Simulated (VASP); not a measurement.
# La in VASP: single point with PBE

Aim: the single point of La with PBE.

Program: VASP 6.6.1. These are calculated values, not measurements. Logs are shortened: lines on timing, memory, paths and dates and some standing lists are left out, and cuts for length are marked.

### 1 The cell of the first run

The cell holds a cluster in a box, 1 atom: a = 8.450 Å, b = 8.450 Å, c = 8.450 Å, α = 90.00°, β = 90.00°, γ = 90.00°.

### 2 Single point, PBE

INCAR reads:

```
  ALGO = Normal
  EDIFF = 1E-6
  ENCUT = 400
  GGA = PE
  GGA_COMPAT = False
  ISIF = 2
  ISMEAR = -1
  LASPH = True
  LCHARG = False
  LMAXMIX = 6
  LREAL = False
  LWAVE = False
  NBANDS = 12
  NELM = 200
  PREC = Accurate
  SIGMA = 0.1
```

KPOINTS reads:

```
k-points
0
Gamma
  1 1 1
```

POSCAR reads:

```
La
1.0
    8.4500000000      0.0000000000      0.0000000000
    0.0000000000      8.4500000000      0.0000000000
    0.0000000000      0.0000000000      8.4500000000
La
1
Direct
    0.5100000000      0.5200000000      0.4900000000
```

Potentials or basis: VASP PAW PBE potentials, release 64 (La).

On the command line:

```sh
cat potpaw_PBE.64/La/POTCAR > POTCAR
mpirun -np 1 vasp_gam > vasp.out
```

OUTCAR:

```text
EDIFF = 1E-6
   ENCUT = 400
   GGA = PE
   ISIF = 2
   ISMEAR = -1
   LASPH = True
   LREAL = False
   NELM = 200
   PREC = Accurate

 ion  position               nearest neighbor table
   1  0.510  0.520  0.490-

  LATTYP: Found a simple cubic cell.
 ALAT       =     8.4500000000

  Lattice vectors:

 A1 = (   8.4500000000,   0.0000000000,   0.0000000000)
 A2 = (   0.0000000000,   8.4500000000,   0.0000000000)
 A3 = (   0.0000000000,   0.0000000000,   8.4500000000)

Analysis of symmetry for initial positions (statically):
=====================================================================
 Subroutine PRICEL returns:
 Original cell was already a primitive cell.

 Routine SETGRP: Setting up the symmetry group for a
 simple cubic supercell.

 Subroutine GETGRP returns: Found 48 space group operations
 (whereof  2 operations were pure point group operations)
 out of a pool of 48 trial point group operations.

The static configuration has the point symmetry C_1h.
 The point group associated with its full space group is O_h .

Analysis of symmetry for dynamics (positions and initial velocities):
=====================================================================
 Subroutine PRICEL returns:
 Original cell was already a primitive cell.

 Routine SETGRP: Setting up the symmetry group for a
 simple cubic supercell.

 Subroutine GETGRP returns: Found 48 space group operations
 (whereof  2 operations were pure point group operations)
 out of a pool of 48 trial point group operations.

The dynamic configuration has the point symmetry C_1h.
 The point group associated with its full space group is O_h .

 Subroutine INISYM returns: Found 48 space group operations
 (whereof  2 operations are pure point group operations),
 and found     1 'primitive' translations

----------------------------------------------------------------------------------------

                                     Primitive cell

  volume of cell :     603.3511

  direct lattice vectors                    reciprocal lattice vectors
     8.450000000  0.000000000  0.000000000     0.118343195  0.000000000  0.000000000
     0.000000000  8.450000000  0.000000000     0.000000000  0.118343195  0.000000000
     0.000000000  0.000000000  8.450000000     0.000000000  0.000000000  0.118343195

  length of vectors
     8.450000000  8.450000000  8.450000000     0.118343195  0.118343195  0.118343195

[... 51 lines left out ...]
   LASPH  =      T    aspherical Exc in radial PAW
   ENCUT  =  400.0 eV  29.40 Ry    5.42 a.u.  13.78 13.78 13.78*2*pi/ulx,y,z
   NELM   =    200;   NELMIN=  2; NELMDL= -5     # of ELM steps
   EDIFF  = 0.1E-05   stopping-criterion for ELM
   LREAL  =      F    real-space projection
   EDIFFG = 0.1E-04   stopping-criterion for IOM
   NSW    =      0    number of steps for IOM
   IBRION =     -1    ionic relax: 0-MD 1-quasi-New 2-CG
   NFREE  =      0    steps in history (QN), initial steepest desc. (CG)
   ISIF   =      2    stress and relaxation
   ISYM   =      2    0-nonsym 1-usesym 2-fastsym
   POTIM  = 0.5000    time-step for ionic-motion
   TEBEG  =    0.0;   TEEND  =   0.0 temperature during run
   PSTRESS=    0.0 pullay stress
   NELECT =      11.0000    total number of electrons
   NUPDOWN=      -1.0000    fix difference up-down
   EMIN   =  10.00;   EMAX   =-10.00  energy-range for DOS
   EFERMI =   0.00;   METHOD = LEGACY
   ISMEAR =    -1;   SIGMA  =   0.10  broadening in eV -4-tet -1-fermi 0-gaus
   EFERMI_NEDOS =   21; number of points for ismear=-14 and -15
   IALGO  =     38    algorithm
   IMIX   =      4    mixing-type and parameters
     AMIX     =   0.40;   BMIX     =  1.00
     AMIX_MAG =   1.60;   BMIX_MAG =  1.00
  volume/ion in A,a.u.               =     603.35      4071.61
  Fermi-wavevector in a.u.,A,eV,Ry     =   0.430873  0.814231  2.525940  0.185651
  Thomas-Fermi vector in A             =   1.399679
   LORBIT       =      0    0 simple, 1 ext, 2 COOP (PROOUT), +10 PAW based schemes
   GGA     = PE    functional components
   LHFCALC =     F    Hartree Fock is set to
   AEXX    =    0.0000 exact exchange contribution
   IVDW    =     0    specifies the selected vdW correction
   LEPSILON=     F    determine dielectric tensor
   LRPA    =     F    only Hartree local field effects (RPA)
 non-spin polarized calculation
  energy-cutoff  :      400.00
  volume of cell :      603.35
 maximum number of plane-waves:      5510
 NGX is ok and might be reduce to    54
   NGX = 27   NGY = 27   NGZ = 27

 number of electron      10.9999998 magnetization

 Free energy of the ion-electron system (eV)
  ---------------------------------------------------
  ext. energy  EPLUGINS =         0.00000000
  ---------------------------------------------------
  free energy    TOTEN  =        -0.83733856 eV

  energy without entropy =       -0.47764167  energy(sigma->0) =       -0.65749012

 E-fermi :  -2.3683     XC(G=0):  -2.3452

 val. band max:       -2.9223475857   @ k =   0.0000   0.0000   0.0000
 cond. band min:      -2.1620200153   @ k =   0.0000   0.0000   0.0000
 fundamental gap:      0.7603275704
 Fermi energy:        -2.3682795334

 k-point     1 :       0.0000    0.0000    0.0000
  band No.  band energies     occupation
      1     -37.3564      2.00000
      2     -21.0396      2.00000
      3     -21.0395      2.00000
      4     -21.0395      2.00000
      5      -2.9223      1.99218
      6      -2.1620      0.22557
      7      -2.1620      0.22557
      8      -2.1091      0.13929
      9      -2.1090      0.13926
     10      -2.0659      0.09271
     11      -2.0659      0.09271
     12      -2.0659      0.09271

------------------------ aborting loop because EDIFF is reached ----------------------------------------

  FORCE on cell =-STRESS in cart. coord.  units (eV):
  Direction    XX          YY          ZZ          XY          YZ          ZX
  --------------------------------------------------------------------------------------
  -------------------------------------------------------------------------------------
  Total       -0.7704481     -0.7704481     -0.7704481      0.0000000     -0.0000000     -0.0000000
  in kB       -2.0458973     -2.0458973     -2.0458973      0.0000000     -0.0000000     -0.0000000
  external PRESSURE =      -2.0458973 kB  Pullay stress =       0.0000000 kB

 VOLUME and BASIS-vectors are now :
 -----------------------------------------------------------------------------
  energy-cutoff  :      400.00
  volume of cell :      603.35
      direct lattice vectors                 reciprocal lattice vectors
     8.450000000  0.000000000  0.000000000     0.118343195  0.000000000  0.000000000
     0.000000000  8.450000000  0.000000000     0.000000000  0.118343195  0.000000000
     0.000000000  0.000000000  8.450000000     0.000000000  0.000000000  0.118343195

 POSITION                                       TOTAL-FORCE (eV/Angst)
 -----------------------------------------------------------------------------------
      4.30950      4.39400      4.14050         0.000000      0.000000      0.000000
 -----------------------------------------------------------------------------------
    total drift:                                0.000001      0.000007     -0.000001

  FREE ENERGIE OF THE ION-ELECTRON SYSTEM (eV)
  ---------------------------------------------------
  free  energy   TOTEN  =        -0.8373385589 eV

  energy  without entropy=       -0.4776416737  energy(sigma->0) =       -0.65749012
```

Run time: 48 s. Hardware: 1 thread of Intel Xeon Platinum 8375C at 2.90GHz (Ice Lake), shared host; peak memory 0.4 GiB.

What came out:

```
Free energy                     : -0.8373 eV
Gap between the frontier levels : zero (an odd number of electrons rules out a gap without spin polarisation)
```

Caveat: spin-orbit coupling is left out, which moves the levels of the heavy elements.

Checking the settings:

The output of the VASP run above holds a warning:

```
Your highest band is occupied at some k-points! Unless you are
performing a calculation for an insulator or semiconductor, without
unoccupied bands, you have included TOO FEW BANDS!! Please increase
the parameter NBANDS in file INCAR to ensure that the highest band
is unoccupied at all k-points. It is always recommended to include
a few unoccupied bands to accelerate the convergence of
molecular-dynamics runs (even for insulators or semiconductors),
since the presence of unoccupied bands improves wavefunction
prediction and helps to suppress 'band-crossings'.
```

With 12 bands the highest one wasn't always empty. A run without an empty band can't tell whether further states should be occupied, and if they should, its results are off.

So the calculation was run again with this line in the INCAR, all else as before:

```
NBANDS = 18
```

The warning no longer appears.

|  | first run | second run |
| --- | --- | --- |
| energy per atom, σ → 0 (eV) | -0.6575 | -0.6781 |
| pressure (GPa) | -0.20 | -0.20 |

With the change the energy per atom falls by 0.0206 eV. As far as this setting goes, the second run's values are the better ones. The other settings and the input cell are as before, and weren't tested.

Both runs used VASP 6.6.1, the later one in a build with local bug fixes that don't change this comparison. The second took 55 s on one core of an Intel Xeon Platinum 8375C, on a shared host.
